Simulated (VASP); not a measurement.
## TeI6: relaxation of cell and atoms with PBE

The system is TeI6.

```xyz
7
Lattice="6.6751 0.0000 0.0000 0.0000 6.6751 0.0000 0.0000 0.0000 6.6751" Properties=species:S:1:pos:R:3 pbc="T T T"
Te    3.3376    3.3376    3.3376
I     0.0000    3.3376    3.3376
I     3.3376    0.0000    3.3376
I     3.3376    3.3376    0.0000
I     3.3376    0.0000    0.0000
I     0.0000    3.3376    0.0000
I     0.0000    0.0000    3.3376
```

* Program: VASP 6.6.1
* Task: relaxation of cell and atoms
* Functional: PBE
* Potentials or basis: VASP PAW PBE potentials, release 64 (Te, I)
* Cutoff: 600 eV
* k mesh: 6 × 6 × 6
* Occupations: gaussian, width 0.1 eV
* Spin: no spin polarisation
* Dipole correction: no
* Further INCAR settings: ALGO = Normal; EDIFF = 1e-07; IBRION = 2; EDIFFG = -0.01; NSW = 100; ISIF = 3

```yaml
Pressure_after_relaxing: 0.0 GPa
```

Final structure:
```
Te I
1.0
     6.67513    0.00000    0.00000
     0.00000    6.67513    0.00000
     0.00000    0.00000    6.67513
Te I
1 6
Direct
  0.50000 0.50000 0.50000
  0.00000 0.50000 0.50000
  0.50000 0.00000 0.50000
  0.50000 0.50000 0.00000
  0.50000 0.00000 0.00000
  0.00000 0.50000 0.00000
  0.00000 0.00000 0.50000
```

Levels at points of the mesh, in eV from the Fermi level:
```
           k point  band 22  band 23  band 24  band 25  band 26  band 27
(0.00, 0.00, 0.00)     0.38     0.71     0.71     0.71     1.78     1.78
(0.50, 0.00, 0.00)    -0.75     0.49     0.49     0.67     0.67     1.61
(0.50, 0.50, 0.00)    -1.63    -1.10    -1.05    -1.05     0.65     0.65
(0.50, 0.50, 0.50)    -2.10    -2.10    -1.33    -1.33    -1.33    -1.32
```

Run time: 3.3 min on 1 thread of AMD EPYC 7R43 64-Core Processor (Zen 3), on a shared host, peak memory 0.44 GiB.

Caveat: the relaxation stopped at its first step, so nothing moved; the bands computed are all filled at some k points, so no gap is given; spin-orbit coupling is left out, which moves the levels of the heavy elements.

Refining the calculation:

The output of the VASP run above holds a warning:

```
Your highest band is occupied at some k-points! Unless you are
performing a calculation for an insulator or semiconductor, without
unoccupied bands, you have included TOO FEW BANDS!! Please increase
the parameter NBANDS in file INCAR to ensure that the highest band
is unoccupied at all k-points. It is always recommended to include
a few unoccupied bands to accelerate the convergence of
molecular-dynamics runs (even for insulators or semiconductors),
since the presence of unoccupied bands improves wavefunction
prediction and helps to suppress 'band-crossings'.
```

With 28 bands the highest one wasn't always empty. A run without an empty band can't tell whether further states should be occupied, and if they should, its results are off.

The run was repeated with this line in the INCAR, and nothing else changed:

```
NBANDS = 40
```

The warning no longer appears.

|  | first run | second run |
| --- | --- | --- |
| relaxed length of the first cell vector (Å) | 6.675 | 6.675 |

Neither relaxation moved away from the input cell, so their agreement says little.

Both runs used VASP 6.6.1, the later one in a build with local bug fixes. The second took 224 s on one core of an Intel Xeon 6975P-C, on a shared host.

The run was launched with:

```sh
cat potpaw_PBE.64/Te/POTCAR potpaw_PBE.64/I/POTCAR > POTCAR
mpirun -np 1 vasp_std > vasp.out
```
